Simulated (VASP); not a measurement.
AlGa2Sb3: relaxation of cell and atoms with PBE

Crystal: AlGa2Sb3.

```xyz
6
Lattice="3.5595 0.0000 0.0000 0.0000 3.5595 0.0000 0.0000 0.0000 10.7769" Properties=species:S:1:pos:R:3 pbc="T T T"
Al    1.7797    1.7797    0.0000
Ga    1.7797    1.7797    3.5006
Ga    1.7797    1.7797    7.2763
Sb    0.0000    0.0000    9.0425
Sb    0.0000    0.0000    1.7343
Sb    0.0000    0.0000    5.3884
```

The cell was generated, and may not be a known phase.

| Property | Result |
| --- | --- |
| Program | VASP 6.6.1 |
| Task | relaxation of cell and atoms |
| Functional | PBE |
| Potentials or basis | VASP PAW PBE potentials, release 64 (Al, Ga_d, Sb) |
| Cutoff | 600 eV |
| k mesh | 10 × 10 × 4 |
| Occupations | gaussian, width 0.1 eV |
| Spin | no spin polarisation |
| Dipole correction | no |
| Further INCAR settings | ALGO = Normal; EDIFF = 1e-07; IBRION = 2; EDIFFG = -0.01; NSW = 100; ISIF = 3 |

```yaml
Relaxed_volume: 23.44 Å³/atom
Relaxed_cell: a = 3.482 Å, b = 3.482 Å, c = 11.601 Å, α = 90.00°, β = 90.00°, γ = 90.00°
Space_group_after_relaxing_to_0.1_Å: P4/mmm (No. 123)
Energy_gained_by_relaxing: 13.5 meV/atom
Ionic_steps: 27
Pressure_after_relaxing: 0.0 GPa
Largest_force_after_relaxing: 0.009 eV/Å
```

Forces in eV/Å, atoms in the order of the input:
```
Al   0.000  0.000  0.000
Ga   0.000  0.000  0.009
Ga   0.000  0.000 -0.009
Sb   0.000  0.000 -0.003
Sb   0.000  0.000  0.003
Sb   0.000  0.000  0.000
```

Step by step:
```csv
step,energy change (eV),largest force (eV/Å),pressure (GPa),volume (Å³)
1,0.0000,0.1988,1.28,136.54
2,-0.0252,0.1811,-0.13,140.18
3,-0.0262,0.1847,-0.47,141.10
4,-0.0380,0.1685,-0.35,140.85
5,-0.0657,0.1150,0.07,140.04
6,-0.0503,0.2108,1.44,138.23
7,-0.0758,0.0156,0.50,139.41
8,-0.0765,0.0289,-0.44,142.26
9,-0.0786,0.0140,-0.01,140.93
10,-0.0787,0.0132,-0.01,140.92
11,-0.0789,0.0178,0.00,140.91
12,-0.0793,0.0386,0.01,140.90
13,-0.0792,0.0645,0.05,140.86
14,-0.0795,0.0510,0.02,140.88
15,-0.0795,0.0541,0.03,140.88
16,-0.0795,0.0546,0.02,140.89
17,-0.0796,0.0556,0.01,140.91
18,-0.0796,0.0564,0.00,140.96
19,-0.0796,0.0563,0.00,140.93
20,-0.0797,0.0546,-0.01,140.94
21,-0.0799,0.0498,-0.02,140.95
22,-0.0803,0.0401,-0.06,140.98
23,-0.0808,0.0205,-0.14,141.04
24,-0.0806,0.0194,-0.27,141.15
25,-0.0809,0.0082,-0.18,141.08
26,-0.0812,0.0086,-0.12,140.87
27,-0.0813,0.0094,-0.05,140.66
```

Final structure:
```yaml
crystal:
  lattice:
    - [3.48203, 0.00000, 0.00000]
    - [0.00000, 3.48203, 0.00000]
    - [0.00000, 0.00000, 11.60096]
  atoms:
    - { symbol: Al, position: [0.50000, 0.50000, 0.00000] }
    - { symbol: Ga, position: [0.50000, 0.50000, 0.33099] }
    - { symbol: Ga, position: [0.50000, 0.50000, 0.66901] }
    - { symbol: Sb, position: [0.00000, 0.00000, 0.84555] }
    - { symbol: Sb, position: [0.00000, 0.00000, 0.15445] }
    - { symbol: Sb, position: [0.00000, 0.00000, 0.50000] }
```

Levels at points of the mesh, in eV from the Fermi level:
| k point | band 18 | band 19 | band 20 | band 21 | band 22 | band 23 | band 24 | band 25 | band 26 |
| --- | --- | --- | --- | --- | --- | --- | --- | --- | --- |
| (0.00, 0.00, 0.00) | 0.04 | 0.04 | 1.09 | 1.09 | 1.20 | 1.20 | 1.77 | 2.00 | 3.69 |
| (0.50, 0.00, 0.00) | -3.67 | -3.41 | -2.72 | 0.58 | 1.96 | 2.02 | 2.14 | 2.92 | 3.05 |
| (0.50, 0.50, 0.00) | -3.63 | -3.63 | -3.48 | -3.48 | -2.82 | -1.59 | -0.90 | 0.35 | 0.43 |
| (0.00, 0.00, 0.50) | 0.16 | 0.16 | 0.51 | 0.56 | 0.56 | 1.78 | 1.78 | 3.16 | 3.41 |
| (0.50, 0.00, 0.50) | -4.73 | -1.71 | -1.50 | -0.96 | -0.18 | 2.18 | 2.74 | 3.22 | 3.97 |
| (0.50, 0.50, 0.50) | -4.18 | -3.93 | -2.83 | -2.83 | -2.55 | -2.08 | -0.74 | -0.74 | -0.45 |

Run time: 51 min on 1 thread of Intel(R) Xeon(R) 6975P-C (Granite Rapids) (shared host), peak memory 0.48 GiB.

Caveat: the highest band isn't always empty, so the run may have too few bands; spin-orbit coupling is left out, which moves the levels of the heavy elements.

Follow-up:

The output of the VASP run above holds a warning:

```
Your highest band is occupied at some k-points! Unless you are
performing a calculation for an insulator or semiconductor, without
unoccupied bands, you have included TOO FEW BANDS!! Please increase
the parameter NBANDS in file INCAR to ensure that the highest band
is unoccupied at all k-points. It is always recommended to include
a few unoccupied bands to accelerate the convergence of
molecular-dynamics runs (even for insulators or semiconductors),
since the presence of unoccupied bands improves wavefunction
prediction and helps to suppress 'band-crossings'.
```

With 26 bands the highest one wasn't always empty. A run without an empty band can't tell whether further states should be occupied, and if they should, its results are off.

So the calculation was run again with this line in the INCAR, and nothing else changed:

```
NBANDS = 37
```

The warning no longer appears.

|  | first run | second run |
| --- | --- | --- |
| relaxed volume per atom (Å³) | 23.44 | 23.41 |
| relaxed length of the first cell vector (Å) | 3.482 | 3.482 |
| relaxed length of the third cell vector (Å) | 11.601 | 11.582 |

Here the values hardly move, which could only be known by checking.

Both runs used VASP 6.6.1, the later one in a build with local bug fixes. The second took 36 min on one core of an Intel Xeon 6975P-C, on a shared host.

The run was launched with:

```sh
cat potpaw_PBE.64/Al/POTCAR potpaw_PBE.64/Ga_d/POTCAR potpaw_PBE.64/Sb/POTCAR > POTCAR
mpirun -np 1 vasp_std > vasp.out
```
